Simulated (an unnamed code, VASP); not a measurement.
**CdSe: VASP beside the unnamed code**

Aim: how closely do two programs agree when they are given the same cell, functional and k mesh? The cell is taken from a series of runs on this material, whose earlier steps may have relaxed, scaled, displaced or heated it; both programs get it as it stands.

Program: the unnamed code. Level of theory: plane waves, with VASP 6.6.1 beside it; zone-centre phonons at LDA. Results are calculated unless marked as measured.

## (1) The starting structure

Symmetry: F-43m, No. 216, cubic system. Conventional cell: a = 6.008 Å, b = 6.008 Å, c = 6.008 Å, α = 90.00°, β = 90.00°, γ = 90.00°. Nearest to Cd lie 4 Se at 2.60 Å. Nearest to Se lie 4 Cd at 2.60 Å. Farther neighbours and most contacts between anions are not listed.

Coordinates:

```cif
data_structure
_symmetry_space_group_name_H-M 'P 1'
_symmetry_Int_Tables_number 1
_cell_length_a 4.2482
_cell_length_b 4.2482
_cell_length_c 4.2482
_cell_angle_alpha 60.000
_cell_angle_beta 60.000
_cell_angle_gamma 60.000
_cell_volume 54.21
loop_
_atom_site_label
_atom_site_type_symbol
_atom_site_fract_x
_atom_site_fract_y
_atom_site_fract_z
_atom_site_occupancy
Cd1 Cd 0.00000 0.00000 0.00000 1
Se2 Se 0.25000 0.25000 0.25000 1
```

## (2) VASP: zone-centre phonons, LDA

Second derivatives magnify differences that forces hide, and they need a tight electronic threshold.

Lines of VASP's logs that name or quote its potential files are left out.

Contents of INCAR:

```
SYSTEM = CdSe
PREC = Accurate
ENCUT = 500
EDIFF = 1E-08
NELM = 120
ISMEAR = 0
SIGMA = 0.01
LREAL = .FALSE.
ALGO = Normal
GGA = CA
NBANDS = 15
LORBIT = 11
LWAVE = .FALSE.
LCHARG = .FALSE.
ISIF = 2
IBRION = 8
LEPSILON = .TRUE.
LASPH = .TRUE.
GGA_COMPAT = .FALSE.
EFERMI = MIDGAP
KPAR = 2
```

Contents of POSCAR:

```
CdSe
1.0
    0.0000000000      3.0039009123      3.0039009123
    3.0039009123      0.0000000000      3.0039009123
    3.0039009123      3.0039009123      0.0000000000
Cd Se
1 1
Direct
    0.0000000000      0.0000000000      0.0000000000
    0.2500000000      0.2500000000      0.2500000000
```

Contents of KPOINTS:

```
Automatic mesh
0
Gamma
10 10 10
0 0 0
```

The projector-augmented-wave data sets are Cd and Se (LDA family, release 64).

Started as:

```console
> mpirun -np 2 vasp_std
```

Numbers of over 12 decimals in the logs are rounded to 6 here.

The log of the run:

```text
[banner, memory and clock lines left out]
running    2 mpi-ranks, on    1 nodes
 distrk:  each k-point on    1 cores,    2 groups
 distr:  one band on    1 cores,    1 groups

 POSCAR found type information on POSCAR CdSe
 POSCAR found :  2 types and       2 ions
 LDA part: xc-table for (Slater(with rela. corr.)+CA(PZ))
 , standard interpolation
 POSCAR, INCAR and KPOINTS ok, starting setup
 FFT: planning ... GRIDC
 FFT: planning ... GRID_SOFT
 FFT: planning ... GRID
 WAVECAR not read
 entering main loop
       N       E                     dE             d eps       ncg     rms          rms(c)
DAV:   1     0.108372932588E+03    0.10837E+03   -0.86185E+03  1410   0.104E+03
DAV:   2    -0.287201116303E+01   -0.11124E+03   -0.10479E+03  1655   0.262E+02
DAV:   3    -0.711378600161E+01   -0.42418E+01   -0.42335E+01  1669   0.535E+01
[... 4 lines left out ...]
DAV:   8    -0.676258890346E+01    0.29520E-02   -0.13759E-02  1641   0.157E+00    0.218E-01
DAV:   9    -0.676228770101E+01    0.30120E-03   -0.15455E-03  1718   0.582E-01    0.440E-02
DAV:  10    -0.676226971734E+01    0.17984E-04   -0.13874E-04  1676   0.172E-01    0.331E-02
DAV:  11    -0.676227427760E+01   -0.45603E-05   -0.17936E-05  1578   0.382E-02    0.123E-02
DAV:  12    -0.676227381023E+01    0.46737E-06   -0.19275E-06  1795   0.210E-02    0.470E-03
DAV:  13    -0.676227385967E+01   -0.49436E-07   -0.22746E-07  1550   0.308E-03    0.204E-03
DAV:  14    -0.676227384840E+01    0.11266E-07   -0.15869E-08  1312   0.125E-03    0.878E-04
DAV:  15    -0.676227384782E+01    0.58412E-09   -0.79578E-09   845   0.484E-04
   1 F= -.67622738E+01 E0= -.67622738E+01  d E =0.000000E+00
 Linear response reoptimize wavefunctions to high precision
DAV:   1    -0.676227384777E+01    0.51159E-10   -0.34601E-10  1041   0.139E-04
 Linear response G [H, r] |phi>, progress :
  Direction:   1
       N       E                     dE             d eps       ncg     rms
RMM:   1    -0.834188781843E+02   -0.83419E+02    0.73116E+01  2636   0.695E+01
RMM:   2    -0.830080712234E+02    0.41081E+00   -0.62347E+00  2283   0.163E+01
RMM:   3    -0.830429435149E+02   -0.34872E-01   -0.83196E-02  2408   0.153E+00
RMM:   4    -0.830434932243E+02   -0.54971E-03   -0.26760E-03  2516   0.153E-01
RMM:   5    -0.830433507532E+02    0.14247E-03   -0.22811E-04  2533   0.207E-02
RMM:   6    -0.830433328558E+02    0.17897E-04   -0.26123E-05  2569   0.302E-03
RMM:   7    -0.830433307496E+02    0.21062E-05   -0.35069E-06  2001   0.648E-04
RMM:   8    -0.830433304258E+02    0.32372E-06   -0.15625E-06  1736   0.326E-04
RMM:   9    -0.830433304217E+02    0.41544E-08    0.92416E-06  1544   0.283E-04
RMM:  10    -0.830433304267E+02   -0.49934E-08    0.70866E-06  1449   0.280E-04
RMM:  11    -0.830433304331E+02   -0.64646E-08    0.45639E-06  1411   0.279E-04
RMM:  12    -0.830433304350E+02   -0.18300E-08   -0.64605E-07  1324   0.279E-04
 Linear response G [H, r] |phi>, progress :
  Direction:   2
       N       E                     dE             d eps       ncg     rms
RMM:   1    -0.851655719890E+02   -0.85166E+02    0.37631E+01  2704   0.684E+01
RMM:   2    -0.851608649966E+02    0.47070E-02   -0.58791E+00  2244   0.160E+01
RMM:   3    -0.851994709503E+02   -0.38606E-01   -0.77710E-02  2381   0.156E+00
RMM:   4    -0.851999902482E+02   -0.51930E-03   -0.26014E-03  2511   0.157E-01
RMM:   5    -0.851998580789E+02    0.13217E-03   -0.21607E-04  2517   0.218E-02
RMM:   6    -0.851998408746E+02    0.17204E-04   -0.18849E-05  2565   0.315E-03
RMM:   7    -0.851998388434E+02    0.20312E-05    0.69342E-08  1969   0.692E-04
RMM:   8    -0.851998387501E+02    0.93290E-07    0.76429E-06  1722   0.354E-04
RMM:   9    -0.851998387708E+02   -0.20716E-07    0.75171E-06  1506   0.308E-04
RMM:  10    -0.851998387593E+02    0.11533E-07    0.88227E-06  1406   0.304E-04
RMM:  11    -0.851998387848E+02   -0.25569E-07    0.22580E-05  1361   0.304E-04
RMM:  12    -0.851998388085E+02   -0.23714E-07    0.14326E-05  1311   0.304E-04
 Linear response G [H, r] |phi>, progress :
  Direction:   3
       N       E                     dE             d eps       ncg     rms
RMM:   1    -0.722006325632E+02   -0.72201E+02    0.18225E+02  2534   0.717E+01
RMM:   2    -0.729301422381E+02   -0.72951E+00   -0.55883E+00  2286   0.155E+01
RMM:   3    -0.729572710139E+02   -0.27129E-01   -0.74017E-02  2386   0.144E+00
RMM:   4    -0.729579062366E+02   -0.63522E-03   -0.97422E-04  2460   0.150E-01
RMM:   5    -0.729579039949E+02    0.22416E-05   -0.38692E-05  2500   0.208E-02
RMM:   6    -0.729579027711E+02    0.12239E-05   -0.31193E-06  2504   0.314E-03
[...]
RMM:   6    -0.211162109307E+01   -0.10048E-07    0.38648E-07  1408   0.714E-05
RMM:   7    -0.211162109753E+01   -0.44593E-08    0.15960E-06  1151   0.385E-05
RMM:   8    -0.211162109305E+01    0.44765E-08    0.18016E-07  1117   0.380E-05
RMM:   9    -0.211162109140E+01    0.16457E-08    0.76534E-11  1027   0.379E-05
 change of polarisation eV/A/(eV/A) component  1 :     4.223     1.191     0.354
[...]
RMM:   8    -0.195484961664E+01   -0.43552E-04    0.96540E-07  7815   0.205E-03    0.317E-04
RMM:   9    -0.195484968510E+01   -0.68456E-07   -0.19453E-07  8372   0.296E-04    0.228E-04
RMM:  10    -0.195485085451E+01   -0.11694E-05    0.48817E-08  8197   0.303E-04    0.440E-05
RMM:  11    -0.195485061080E+01    0.24372E-06    0.37857E-08  4893   0.594E-05    0.275E-05
RMM:  12    -0.195485024125E+01    0.36955E-06    0.16105E-07  5578   0.829E-05    0.110E-05
RMM:  13    -0.195485025958E+01   -0.18333E-07    0.66499E-09  2379   0.290E-05    0.362E-06
 change of polarisation eV/A/(eV/A) component  1 :     3.780     0.526     0.231
 dielectric tensor                  component  1 :    13.618     1.756     0.771
 Linear response to external field, progress :
  Direction:   2
       N       E                     dE             d eps       ncg     rms          rms(c)
RMM:   1    -0.157061724426E+01   -0.15706E+01   -0.10112E+01 10441   0.313E+00
RMM:   2    -0.196071218773E+01   -0.39009E+00   -0.15632E-02  8259   0.556E-01    0.166E+00
RMM:   3    -0.191898986383E+01    0.41722E-01   -0.26565E-02  8248   0.821E-01    0.911E-01
RMM:   4    -0.194248479499E+01   -0.23495E-01   -0.33723E-02  8342   0.913E-01    0.175E-01
RMM:   5    -0.195325219480E+01   -0.10767E-01   -0.77445E-04  8259   0.146E-01    0.362E-02
RMM:   6    -0.195452811697E+01   -0.12759E-02   -0.23100E-05  8322   0.239E-02    0.122E-02
RMM:   7    -0.195479560601E+01   -0.26749E-03    0.19406E-07  8559   0.716E-03    0.196E-03
RMM:   8    -0.195483893843E+01   -0.43332E-04    0.25574E-06  7820   0.205E-03    0.319E-04
RMM:   9    -0.195483912726E+01   -0.18883E-06    0.53787E-06  8365   0.296E-04    0.228E-04
RMM:  10    -0.195484032041E+01   -0.11932E-05    0.46501E-07  8182   0.300E-04    0.427E-05
RMM:  11    -0.195484008372E+01    0.23670E-06    0.38242E-08  4870   0.587E-05    0.269E-05
RMM:  12    -0.195483972208E+01    0.36163E-06    0.15346E-07  5479   0.804E-05    0.102E-05
RMM:  13    -0.195483973577E+01   -0.13685E-07    0.69619E-09  2392   0.294E-05    0.322E-06
 change of polarisation eV/A/(eV/A) component  2 :     0.499     3.780     0.181
 dielectric tensor                  component  2 :     1.664    13.618     0.605
 Linear response to external field, progress :
  Direction:   3
       N       E                     dE             d eps       ncg     rms          rms(c)
RMM:   1    -0.149950932418E+01   -0.14995E+01   -0.94005E+00 10442   0.314E+00
RMM:   2    -0.196068013680E+01   -0.46117E+00   -0.16376E-02  8254   0.558E-01    0.166E+00
RMM:   3    -0.191899946997E+01    0.41681E-01   -0.26572E-02  8245   0.821E-01    0.911E-01
RMM:   4    -0.194250050588E+01   -0.23501E-01   -0.33742E-02  8341   0.913E-01    0.175E-01
RMM:   5    -0.195327141539E+01   -0.10771E-01   -0.77525E-04  8259   0.146E-01    0.362E-02
RMM:   6    -0.195454277146E+01   -0.12714E-02   -0.23123E-05  8322   0.239E-02    0.122E-02
RMM:   7    -0.195481048866E+01   -0.26772E-03    0.55194E-07  8554   0.716E-03    0.196E-03
RMM:   8    -0.195485413524E+01   -0.43647E-04    0.41739E-06  7824   0.205E-03    0.319E-04
RMM:   9    -0.195485414132E+01   -0.60804E-08    0.24257E-06  8367   0.298E-04    0.228E-04
RMM:  10    -0.195485529816E+01   -0.11568E-05    0.21173E-07  8176   0.299E-04    0.423E-05
RMM:  11    -0.195485503181E+01    0.26635E-06   -0.83779E-08  4861   0.587E-05    0.266E-05
RMM:  12    -0.195485468332E+01    0.34848E-06    0.22056E-08  5470   0.799E-05    0.101E-05
RMM:  13    -0.195485470036E+01   -0.17036E-07    0.69483E-09  2371   0.294E-05    0.316E-06
 change of polarisation eV/A/(eV/A) component  3 :     0.397     0.361     3.780
 dielectric tensor                  component  3 :     1.324     1.204    13.618
 Linear response DOF=           2
 Linear response progress:
  Degree of freedom:   1/  2
       N       E                     dE             d eps       ncg     rms          rms(c)
RMM:   1    -0.432017592823E+00   -0.43202E+00   -0.21787E-01  8480   0.333E+00
RMM:   2    -0.431938935801E+00    0.78657E-04   -0.20730E-03  7700   0.352E-01    0.119E-01
RMM:   3    -0.431572180280E+00    0.36676E-03   -0.30683E-05  8503   0.410E-02    0.700E-02
RMM:   4    -0.431144323815E+00    0.42786E-03   -0.22986E-05  7912   0.331E-02    0.513E-03
RMM:   5    -0.431154607813E+00   -0.10284E-04   -0.70794E-07  8952   0.534E-03    0.214E-03
RMM:   6    -0.431172023804E+00   -0.17416E-04   -0.80787E-08  8607   0.145E-03    0.598E-04
RMM:   7    -0.431175670114E+00   -0.36463E-05   -0.55298E-10  8795   0.526E-04    0.923E-05
RMM:   8    -0.431176134171E+00   -0.46406E-06    0.73706E-10  8886   0.127E-04    0.516E-05
RMM:   9    -0.431175981597E+00    0.15257E-06    0.61477E-10  8996   0.448E-05    0.562E-06
RMM:  10    -0.431175981219E+00    0.37828E-09    0.67053E-10  8299   0.141E-05    0.367E-06
 first order change of Fermi-energy   0.25212E+00
 force on displaced ion       1 direction 1 :  -5.400   0.000   0.000
 Born effective charge ion    1 direction 1 :   2.262   0.000   0.000
 Linear response progress:
  Degree of freedom:   2/  2
       N       E                     dE             d eps       ncg     rms          rms(c)
RMM:   1    -0.837087304404E-01   -0.83709E-01    0.98607E-02 12520   0.141E+00
RMM:   2    -0.840745337495E-01   -0.36580E-03   -0.15533E-03  7926   0.292E-01    0.137E-01
RMM:   3    -0.842077448447E-01   -0.13321E-03   -0.53183E-05  8317   0.470E-02    0.756E-02
RMM:   4    -0.844602009523E-01   -0.25246E-03   -0.37121E-05  8278   0.389E-02    0.821E-03
RMM:   5    -0.844631555083E-01   -0.29546E-05   -0.43686E-07  8476   0.632E-03    0.298E-03
RMM:   6    -0.844578584005E-01    0.52971E-05   -0.25703E-08  8495   0.957E-04    0.148E-03
RMM:   7    -0.844569309761E-01    0.92742E-06   -0.84080E-08  8463   0.573E-04    0.808E-05
RMM:   8    -0.844567635204E-01    0.16746E-06   -0.61684E-09  8606   0.950E-05    0.478E-05
RMM:   9    -0.844566150808E-01    0.14844E-06    0.77696E-10  8502   0.484E-05    0.815E-06
RMM:  10    -0.844566516608E-01   -0.36580E-07   -0.56145E-10  8025   0.125E-05    0.625E-06
RMM:  11    -0.844566736198E-01   -0.21959E-07    0.58556E-10  7939   0.104E-05    0.190E-06
RMM:  12    -0.844566774370E-01   -0.38172E-08    0.11166E-09  4502   0.691E-06    0.478E-07
 first order change of Fermi-energy  -0.25199E+00
 force on displaced ion       2 direction 1 :  -5.445   0.000   0.000
 Born effective charge ion    2 direction 1 :  -2.307   0.000   0.000
 Born effective charges drift removed
 Linear response finished
```

Hardware: 2 MPI ranks of Intel Xeon Platinum 8259CL at 2.50GHz (Skylake/Cascade Lake), shared host.

OUTCAR, selected parts (step 2):

```text
ion  position               nearest neighbor table
   1  0.000  0.000  0.000-   2 2.60   2 2.60   2 2.60   2 2.60
   2  0.250  0.250  0.250-   1 2.60   1 2.60   1 2.60   1 2.60

  LATTYP: Found a face centered cubic cell.
 ALAT       =     6.0078018246

 Subroutine GETGRP returns: Found 24 space group operations
 (whereof 24 operations were pure point group operations)

The static configuration has the point symmetry T_d .

 Found     47 irreducible k-points:

   k-points           NKPTS =     47   k-points in BZ     NKDIM =     47   number of bands    NBANDS=     15

   dimension x,y,z NGX =    32 NGY =   32 NGZ =   32
   dimension x,y,z NGXF=    64 NGYF=   64 NGZF=   64

   ENCUT  =  500.0 eV  36.75 Ry    6.06 a.u.   7.75  7.75  7.75*2*pi/ulx,y,z

   NELECT =      18.0000    total number of electrons

 k-points in reciprocal lattice and weights: Automatic mesh
   0.00000000  0.00000000  0.00000000       0.001
   0.10000000  0.00000000  0.00000000       0.008
   0.20000000  0.00000000  0.00000000       0.008
   0.30000000  0.00000000  0.00000000       0.008
   0.40000000  0.00000000  0.00000000       0.008
   0.50000000  0.00000000  0.00000000       0.004
   0.10000000  0.10000000  0.00000000       0.006
   0.20000000  0.10000000  0.00000000       0.024
   0.30000000  0.10000000  0.00000000       0.024
[...]
-0.30000000  0.40000000  0.20000000       0.024
  -0.30000000  0.50000000  0.20000000       0.012

 average (electrostatic) potential at core
       1 -40.5048       2 -62.4917

  Total        0.1638937      0.1638937      0.1638937      0.0000000      0.0000000      0.0000000
  in kB        4.8437984      4.8437984      4.8437984      0.0000000      0.0000000      0.0000000
  external PRESSURE =       4.8437984 kB  Pullay stress =       0.0000000 kB

  energy-cutoff  :      500.00
  volume of cell :       54.21
      direct lattice vectors                 reciprocal lattice vectors
     0.000000000  3.003900912  3.003900912    -0.166450231  0.166450231  0.166450231
     3.003900912  0.000000000  3.003900912     0.166450231 -0.166450231  0.166450231
     3.003900912  3.003900912  0.000000000     0.166450231  0.166450231 -0.166450231

 POSITION                                       TOTAL-FORCE (eV/Angst)
 -----------------------------------------------------------------------------------
      0.00000      0.00000      0.00000        -0.000000     -0.000000     -0.000000
      1.50195      1.50195      1.50195         0.000000      0.000000      0.000000
 -----------------------------------------------------------------------------------
    total drift:                                0.000000      0.000000     -0.000000

 MACROSCOPIC STATIC DIELECTRIC TENSOR (including local field effects in DFT)
 ------------------------------------------------------
          13.618095     0.000000     0.000000
           0.000000    13.618095     0.000000
           0.000000    -0.000000    13.618095
 ------------------------------------------------------

 PIEZOELECTRIC TENSOR (including local field effects)  for field in x, y, z        (C/m^2)
          XX          YY          ZZ          XY          YZ          ZX
  --------------------------------------------------------------------------------
  x    -0.00000    -0.00000     0.00000     0.00000    -0.71413     0.00000
  y    -0.00000     0.00000     0.00000     0.00000    -0.00000    -0.71413
  z    -0.00000    -0.00000     0.00000    -0.71413     0.00000     0.00000

 BORN EFFECTIVE CHARGES (including local field effects) (in |e|, cummulative output)
 ---------------------------------------------------------------------------------
 ion    1
    1     2.28397     0.00000     0.00000
    2    -0.00000     2.28397     0.00000
    3    -0.00000    -0.00000     2.28397
 ion    2
    1    -2.28397     0.00000     0.00000
    2     0.00000    -2.28397    -0.00000
    3     0.00000     0.00000    -2.28397

 Eigenvectors and eigenvalues of the dynamical matrix
 ----------------------------------------------------

   1 f  =    5.347178 THz    33.597307 2PiTHz  178.362644 cm-1    22.114139 meV
             X         Y         Z           dx          dy          dz
      0.000000  0.000000  0.000000     0.000000    0.640786    0.000000
      1.501950  1.501950  1.501950     0.000000   -0.767719    0.000000

   2 f  =    5.347178 THz    33.597307 2PiTHz  178.362644 cm-1    22.114139 meV
             X         Y         Z           dx          dy          dz
      0.000000  0.000000  0.000000    -0.640786    0.000000    0.000000
      1.501950  1.501950  1.501950     0.767719    0.000000    0.000000

   3 f  =    5.347178 THz    33.597307 2PiTHz  178.362644 cm-1    22.114139 meV
             X         Y         Z           dx          dy          dz
      0.000000  0.000000  0.000000     0.000000    0.000000   -0.640786
      1.501950  1.501950  1.501950     0.000000    0.000000    0.767719

   4 f/i=    0.010836 THz     0.068083 2PiTHz    0.361443 cm-1     0.044813 meV
             X         Y         Z           dx          dy          dz
      0.000000  0.000000  0.000000     0.767719    0.000000    0.000000
      1.501950  1.501950  1.501950     0.640786    0.000000    0.000000

   5 f/i=    0.010836 THz     0.068083 2PiTHz    0.361443 cm-1     0.044813 meV
             X         Y         Z           dx          dy          dz
      0.000000  0.000000  0.000000     0.000000   -0.767719    0.000000
      1.501950  1.501950  1.501950     0.000000   -0.640786    0.000000

   6 f/i=    0.010836 THz     0.068083 2PiTHz    0.361443 cm-1     0.044813 meV
             X         Y         Z           dx          dy          dz
      0.000000  0.000000  0.000000     0.000000    0.000000    0.767719
      1.501950  1.501950  1.501950     0.000000    0.000000    0.640786

 MACROSCOPIC STATIC DIELECTRIC TENSOR IONIC CONTRIBUTION
 ------------------------------------------------------
           3.211304    -0.000000    -0.000000
          -0.000000     3.211304     0.000000
          -0.000000    -0.000000     3.211304
 ------------------------------------------------------

 ELASTIC MODULI CONTR FROM IONIC RELAXATION (kBar)
 Direction    XX          YY          ZZ          XY          YZ          ZX
 --------------------------------------------------------------------------------
 XX          -0.0000      0.0000      0.0000     -0.0000      0.0000     -0.0000
 YY           0.0000     -0.0000     -0.0000     -0.0000     -0.0000     -0.0000
 ZZ           0.0000     -0.0000     -0.0000      0.0000     -0.0000     -0.0000
 XY          -0.0000     -0.0000      0.0000   -279.3005      0.0000      0.0000
 YZ           0.0000     -0.0000     -0.0000      0.0000   -279.3005      0.0000
 ZX          -0.0000     -0.0000     -0.0000      0.0000      0.0000   -279.3005
 --------------------------------------------------------------------------------

 PIEZOELECTRIC TENSOR IONIC CONTR  for field in x, y, z        (C/m^2)
          XX          YY          ZZ          XY          YZ          ZX
  --------------------------------------------------------------------------------
  x    -0.00000     0.00000     0.00000     0.00000     0.89115     0.00000
  y     0.00000     0.00000     0.00000     0.00000    -0.00000     0.89115
  z     0.00000     0.00000    -0.00000     0.89115    -0.00000    -0.00000
```

With a direct gap this small, the dielectric response converges slowly with the mesh, so tensor and charges are uncertain; a mesh that holds the point of the least gap tends to give too large a tensor.

## A fault in the set-up: too coarse a k mesh for the dielectric tensor

The dielectric tensor of VASP's phonon run in step 2 comes from a 10×10×10 mesh. It converges far more slowly with the k mesh than the energy does, because the transitions with the least energy weigh most and often lie in a small part of the zone. VASP doesn't warn of that, so only denser meshes can show it.

The rerun has a denser mesh (without the modes, to save time). Changes to INCAR:

```diff
-IBRION = 8
-KPAR = 2
```

KPOINTS:

```
Automatic mesh
0
Gamma
40 40 40
0 0 0
```

VASP rounds the bands to 16 for these ranks. The runs side by side:

| run | k mesh | ε∞ xx | Born charge xx of the first Cd (e) | Born charge xx of the first Se (e) |
| --- | --- | --- | --- | --- |
| first run | 10×10×10 | 13.618 | 2.284 | -2.284 |
| the same again | 10×10×10 | 13.618 | 2.284 | -2.284 |
| test | 15×15×15 | 9.701 | 2.215 | -2.215 |
| test | 20×20×20 | 8.854 | 2.202 | -2.202 |
| test | 30×30×30 | 8.504 | 2.197 | -2.197 |
| rerun | 40×40×40 | 8.450 | 2.197 | -2.197 |

The last step of the series changes these results by at most 0.054 in ε∞ and 0.001 e, which is about how well the rerun is converged in this setting. The first run was on 2 MPI ranks of Intel Xeon Platinum 8259CL at 2.50GHz (Skylake/Cascade Lake), shared host. The new runs used another build of VASP 6.6.1, and the rerun was on 8 MPI ranks of AMD EPYC (Zen 4) in a virtual machine, shared host.

ε∞ xx goes from 13.618 to 8.450 (-37.9 %), the Born charge xx of the first Cd goes from 2.284 to 2.197 e (-3.8 %) and the Born charge xx of the first Se goes from -2.284 to -2.197 e (-3.8 %). The new values replace the first ones. The other numbers above are still those of the first settings.

(Continued in part 2 of 2.)

[Lines on the potential files, build, host, timing and source positions are cut from VASP's logs without a mark.]

[Logs are printed without paths, hosts, clocks, repeated set-up lines and the standing remarks that a program may print on its own settings, such as how far it seeks lower states.]

[Hosts, paths, dates, database ids (printed as entryN), source tags and the programs' standing remarks are cut or masked in the printed files.]
